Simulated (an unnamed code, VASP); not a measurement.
# Cross-check of ZrS2 between VASP and the unnamed code, part 3 of 3

Aim: how closely do two programs agree when they are given the same cell, functional and k mesh? The cell is taken from a series of VASP runs on this material, whose earlier steps may have relaxed, scaled or displaced it; both programs get it as it stands.

VASP 6.6.1 and the unnamed code.

So far: Starting point; the unnamed code: zone-centre phonons, PBEsol; VASP: zone-centre phonons, PBEsol.

**4. Side by side**

Known differences besides the potentials themselves: the cutoff is 420 eV in the unnamed code and 450 eV in VASP; the unnamed code makes its cores anew for this functional, VASP keeps those of its PBE data sets; VASP leaves aspherical gradient terms in its spheres out (LASPH is not set), the unnamed code keeps them. Total energies have different zeros and are not compared.

Both answers:

| quantity | unnamed code | VASP | difference |
| --- | --- | --- | --- |
| ε∞ xx | 11.98 | 12.38 | -3.25 % |
| ε∞ yy | 11.98 | 12.38 | -3.25 % |
| ε∞ zz | 5.97 | 5.96 | +0.20 % |
| Born charge of Zr1 (mean of the diagonal) (e) | 5.32 | 5.39 | -0.08 |
| Born charge of S2 (mean of the diagonal) (e) | -2.66 | -2.70 | +0.04 |
| optical mode 1 to 2 (cm⁻¹) | 157.9 | 160.3 | -1.46 % |
| optical mode 3 to 4 (cm⁻¹) | 249.6 | 250.3 | -0.29 % |
| optical mode 5 (cm⁻¹) | 312.5 | 312.9 | -0.14 % |
| optical mode 6 (cm⁻¹) | 323.1 | 324.0 | -0.29 % |

Modes are paired by rising frequency and degeneracy, not by their patterns, so a pair may still set unlike modes beside each other.

**5. VASP: zone-centre phonons, PBE**

Second derivatives magnify differences that forces hide, and they need a tight electronic threshold. The cell compared in this pair holds 78.26 Å³, against 67.01 Å³ for the pair before.

Contents of INCAR:

```
SYSTEM = ZrS2
PREC = Accurate
ENCUT = 450
EDIFF = 1E-08
NELM = 100
ISMEAR = 0
SIGMA = 0.03
LREAL = .FALSE.
ALGO = Normal
GGA = PE
NBANDS = 18
LORBIT = 11
LWAVE = .FALSE.
LCHARG = .FALSE.
KPAR = 2
IBRION = 8
LEPSILON = .TRUE.
ISIF = 2
```

Contents of POSCAR:

```
ZrS2
1.0
    3.6842416388      0.0000000000      0.0000000000
   -1.8421208194      3.1906468529      0.0000000000
    0.0000000000      0.0000000000      6.6579027091
Zr S
1 2
Direct
    0.0000000000      0.0000000000      0.0000000000
    0.3333333333      0.6666666667      0.2176437718
    0.6666666667      0.3333333333      0.7823562282
```

Contents of KPOINTS:

```
Automatic mesh
0
Gamma
10 10 6
0 0 0
```

The projector-augmented-wave data sets are Zr_sv and S (PBE family, release 64).

Started as:

```
$ mpirun -np 2 vasp_std
```

Numbers of over 12 decimals in the logs are rounded to 6 here.

Log:

```text
[banner, memory and clock lines left out]
running    2 mpi-ranks, on    1 nodes
[...]
LDA part: xc-table for (Slater+PW92), standard interpolation
 POSCAR, INCAR and KPOINTS ok, starting setup
[...]
entering main loop
       N       E                     dE             d eps       ncg     rms          rms(c)
DAV:   1     0.161374453613E+03    0.16137E+03   -0.10892E+04  2592   0.108E+03
DAV:   2    -0.135179643979E+02   -0.17489E+03   -0.17178E+03  3358   0.271E+02
DAV:   3    -0.234064219928E+02   -0.98885E+01   -0.98498E+01  4356   0.601E+01
DAV:   4    -0.236240807183E+02   -0.21766E+00   -0.21743E+00  3766   0.801E+00
[...]
DAV:  16    -0.214392409208E+02   -0.75278E-07   -0.81148E-09  2116   0.725E-04    0.630E-04
DAV:  17    -0.214392409385E+02   -0.17717E-07   -0.44499E-09  1890   0.469E-04    0.398E-04
DAV:  18    -0.214392409375E+02    0.10450E-08   -0.93880E-10  1686   0.198E-04
   1 F= -.21439241E+02 E0= -.21439241E+02  d E =-.114908E-24
 Linear response reoptimize wavefunctions to high precision
[...]
RMM:  15    -0.105987788716E+00   -0.40791E-08   -0.61234E-08 29007   0.103E-04    0.121E-06
 first order change of Fermi-energy  -0.26625E+00
 force on displaced ion       2 direction 1 :  -4.208   0.000   0.001
 Born effective charge ion    2 direction 1 :  -3.533  -0.000  -0.000
 Linear response progress:
  Degree of freedom:   4/  4
       N       E                     dE             d eps       ncg     rms          rms(c)
RMM:   1    -0.139150663225E+00   -0.13915E+00   -0.10916E-01  6588   0.172E+00
RMM:   2    -0.126202076849E+00    0.12949E-01   -0.11784E-02  5072   0.516E-01    0.216E-01
RMM:   3    -0.126462802125E+00   -0.26073E-03   -0.10167E-03  4950   0.166E-01    0.125E-01
RMM:   4    -0.126705127574E+00   -0.24233E-03   -0.22519E-04  5501   0.685E-02    0.564E-02
[...]
RMM:  14    -0.126828844433E+00   -0.26999E-07   -0.28455E-07  6407   0.147E-04    0.120E-05
RMM:  15    -0.126828860121E+00   -0.15688E-07    0.19638E-07  6662   0.124E-04    0.849E-06
RMM:  16    -0.126828863262E+00   -0.31411E-08   -0.79634E-08  6561   0.111E-04    0.301E-06
 first order change of Fermi-energy   0.74020E+00
 force on displaced ion       2 direction 3 :   0.000  -0.000  -9.004
 Born effective charge ion    2 direction 3 :   0.000   0.000  -0.703
 Born effective charges drift removed
 Linear response finished
```

From OUTCAR (step 5):

```text
  Total       -0.0033594     -0.0033594      0.0028647     -0.0000000      0.0000000      0.0000000
  in kB       -0.0687705     -0.0687705      0.0586448     -0.0000000      0.0000000      0.0000000
  external PRESSURE =      -0.0262987 kB  Pullay stress =       0.0000000 kB

 POSITION                                       TOTAL-FORCE (eV/Angst)
 -----------------------------------------------------------------------------------
      0.00000      0.00000      0.00000         0.000000      0.000000      0.000000
     -0.00000      2.12710      1.44905        -0.000000      0.000000      0.000903
      1.84212      1.06355      5.20885        -0.000000     -0.000000     -0.000903
 -----------------------------------------------------------------------------------
    total drift:                               -0.000000     -0.000000     -0.000000

 MACROSCOPIC STATIC DIELECTRIC TENSOR (including local field effects in DFT)
 ------------------------------------------------------
           9.998945     0.000000     0.000000
           0.000000     9.998945     0.000000
           0.000000     0.000000     3.576024
 ------------------------------------------------------

 MACROSCOPIC STATIC DIELECTRIC TENSOR IONIC CONTRIBUTION
 ------------------------------------------------------
          39.263305     0.000000     0.000000
           0.000000    39.263305     0.000000
           0.000000     0.000000     0.320406
 ------------------------------------------------------

[... 1 part as in an earlier step ...]

[... 1 further part left out ...]
```

**6. The unnamed code: zone-centre phonons, PBE**

The same cell, functional and mesh now go to the unnamed code, which takes its cutoff from its data sets.

The cell is taken from a series of VASP runs on this material, whose earlier steps may have relaxed, scaled or displaced it; both programs get it as it stands.

Contents of input.yaml:

```yaml
crystal:
  lattice:
    - [3.6842416388, 0.0, 0.0]
    - [-1.8421208194, 3.1906468529, 0.0]
    - [0.0, 0.0, 6.6579027091]
  atoms:
    - { symbol: Zr, position: [0.0, 0.0, 0.0] }
    - { symbol: S, position: [0.3333333333, 0.6666666667, 0.2176437718] }
    - { symbol: S, position: [0.6666666667, 0.3333333333, 0.7823562282] }
hamiltonian:
  xc: pbe
  pseudopotentials: { kind: paw }
kpoints:
  mp_grid: { grid: [10, 10, 6] }
scf:
  occupations: { method: fixed }
phonons:
  method: dfpt
  qpoints: [[0, 0, 0]]
  dielectric: true
  rigid_motions: translations
```

Started as:

```
$ dft run input.yaml --threads 4 --pin off --max-ram 9216MiB --backend cpu --events-out ev --progress --plain --runs-dir out
```

Log:

```text
[...]
Crystal: 3 atoms, lattice volume = 78.264 Å³
Basis set: ecut = 420 eV, 1535 PW (Γ), exchange–correlation on 50×50×90 points (8 copies of the dense FFT grid, shifted against one another)
Bands: 16, of which v1, the nominal top of the filled ones, is band 12 counted from 1 (11 counted from 0)
Symmetry: 12 space group operations
k-points: 172 of 600 (irreducible under 2 space group operations, time reversal used)
[...]
ω (cm⁻¹)  modes    IR ((D/Å)²/amu)
[...]
optical modes at Γ + LO–TO along q̂ = [0.0000, 1.0000, 0.0000]:
      ω (cm⁻¹)  modes    IR ((D/Å)²/amu)
[...]
optical modes at Γ + LO–TO along q̂ = [0.0000, 0.0000, 1.0000]:
      ω (cm⁻¹)  modes    IR ((D/Å)²/amu)
        145.27      2            59.5643
        242.53      2             0.0000
        304.21      1             0.0000
        332.92      1             1.2043
--- Phonons (arbitrary-q DFPT): 1 explicit q-point ---
[...]
[key lines of the parts left out:]
SCF converged after 9 iterations
Free energy (F): -5992.653294 eV
Fermi energy:    5.192847 eV
```

The job ended after 78 s (4 threads of Arm Neoverse V1, shared host; peak memory 1.6 GiB).

**7. Side by side**

Compared:

| quantity | unnamed code | VASP | difference |
| --- | --- | --- | --- |
| ε∞ xx | 9.77 | 10.00 | -2.24 % |
| ε∞ yy | 9.77 | 10.00 | -2.24 % |
| ε∞ zz | 3.58 | 3.58 | +0.09 % |
| Born charge of Zr1 (mean of the diagonal) (e) | 5.12 | 5.16 | -0.05 |
| Born charge of S2 (mean of the diagonal) (e) | -2.56 | -2.58 | +0.02 |
| optical mode 1 to 2 (cm⁻¹) | 145.3 | 145.2 | +0.07 % |
| optical mode 3 to 4 (cm⁻¹) | 242.5 | 243.0 | -0.18 % |
| optical mode 5 (cm⁻¹) | 304.2 | 304.5 | -0.10 % |
| optical mode 6 (cm⁻¹) | 318.9 | 319.6 | -0.24 % |

Modes are paired by rising frequency and degeneracy, not by their patterns, so a pair may still set unlike modes beside each other.

**8. Outcome**

```yaml
r_m_s_difference_of_the_optical_zone_centre_modes_each_program_s_sorted_by_frequency_zone_centre_phonons_pbesol: 1.5 cm⁻¹
difference_in_eps_infinity_xx_zone_centre_phonons_pbesol: -3.3 %
r_m_s_difference_of_the_optical_zone_centre_modes_each_program_s_sorted_by_frequency_zone_centre_phonons_pbe: 0.42 cm⁻¹
difference_in_eps_infinity_xx_zone_centre_phonons_pbe: -2.2 %
```

The r.m.s. difference of the optical zone-centre modes, each program's sorted by frequency is 1.5 cm⁻¹ (zone-centre phonons, PBEsol). Among the rows given in per cent, the largest difference of the zone-centre phonons, PBEsol pair is in ε∞ xx, -3.3 %; the dielectric tensor converges slowly with the mesh, which the unnamed code refines and VASP takes as typed. Among the rows given in per cent, the largest difference of the zone-centre phonons, PBE pair is in ε∞ xx, -2.2 %; the dielectric tensor converges slowly with the mesh, which the unnamed code refines and VASP takes as typed. Such differences can come from data sets, numerical settings and the points named under the comparisons, not from the functional's error against experiment.

**A fault in the set-up: LASPH was left off and too coarse a k mesh for the dielectric tensor**

The input of VASP's phonon run in step 5 doesn't set LASPH, which is off by default. Inside the PAW spheres, exchange and correlation then miss part of what the density's non-spherical shape contributes. That usually matters most for d and f shells, such as those of Zr, and VASP doesn't warn of it.

The dielectric tensor of the same run comes from a 10×10×6 mesh. It converges far more slowly with the k mesh than the energy does, because the transitions with the least energy weigh most and often lie in a small part of the zone. VASP doesn't warn of that, so only denser meshes can show it.

The rerun turns LASPH on and has a denser mesh (without the modes, to save time). Changes to INCAR:

```diff
-KPAR = 2
+KPAR = 16
-IBRION = 8
+LASPH = .TRUE.
```

KPOINTS:

```
Automatic mesh
0
Gamma
20 20 12
0 0 0
```

KPAR shares the k points among the ranks. Before and after:

| run | LASPH | k mesh | ε∞ xx | ε∞ zz |
| --- | --- | --- | --- | --- |
| first run | off | 10×10×6 | 9.999 | 3.576 |
| the same again | off | 10×10×6 | 9.999 | 3.576 |
| test | on | 15×15×9 | 9.799 | 3.574 |
| rerun | on | 20×20×12 | 9.785 | 3.574 |

The last two rows agree within 0.014 in ε∞, so these results are converged in these settings to about that. The first run was on 2 MPI ranks of AMD EPYC 9R45 (Zen 5), shared host. The new runs used another build of VASP 6.6.1, on 16 MPI ranks of AMD EPYC (Zen 4) in a virtual machine, shared host.

The same test was made on these other runs of the study:

| run | quantity | first | rerun |
| --- | --- | --- | --- |
| PBEsol phonon run, rerun on 20×20×12 | ε∞ xx | 12.384 | 11.988 |
|  | ε∞ zz | 5.961 | 5.945 |

ε∞ xx goes from 9.999 to 9.785 (-2.1 %). The new values replace the first ones. Whatever else rests on the first run is still printed as it gave it, and may be off too.

Beside the unnamed code, whose run is unchanged and keeps its own mesh (differences are the unnamed code less VASP):

| quantity | unnamed code | VASP, first | VASP, rerun | difference, first | difference, rerun |
| --- | --- | --- | --- | --- | --- |
| ε∞ xx, PBEsol phonon run | 11.981 | 12.384 | 11.988 | -0.403 | -0.007 |
| ε∞ zz, PBEsol phonon run | 5.973 | 5.961 | 5.945 | +0.012 | +0.027 |
| mean Born charge of the first Zr (e), PBEsol phonon run | 5.317 | 5.394 | 5.331 | -0.077 | -0.013 |
| mean Born charge of the first S (e), PBEsol phonon run | -2.659 | -2.697 | -2.665 | +0.038 | +0.007 |
| ε∞ xx, PBE phonon run (step 5) | 9.775 | 9.999 | 9.785 | -0.224 | -0.011 |
| ε∞ zz, PBE phonon run (step 5) | 3.579 | 3.576 | 3.574 | +0.003 | +0.005 |
| mean Born charge of the first Zr (e), PBE phonon run (step 5) | 5.115 | 5.164 | 5.127 | -0.049 | -0.011 |
| mean Born charge of the first S (e), PBE phonon run (step 5) | -2.558 | -2.582 | -2.563 | +0.024 | +0.006 |

The rerun lies closer to the unnamed code in some rows, and farther from it in others.

[Lines on the potential files, build, host, timing and source positions are cut from VASP's logs without a mark.]

[Logs are printed without paths, hosts, clocks, repeated set-up lines and the standing remarks that a program may print on its own settings, such as how far it seeks lower states.]

[Hosts, paths, dates, database ids (printed as entryN), source tags and the programs' standing remarks are cut or masked in the printed files.]
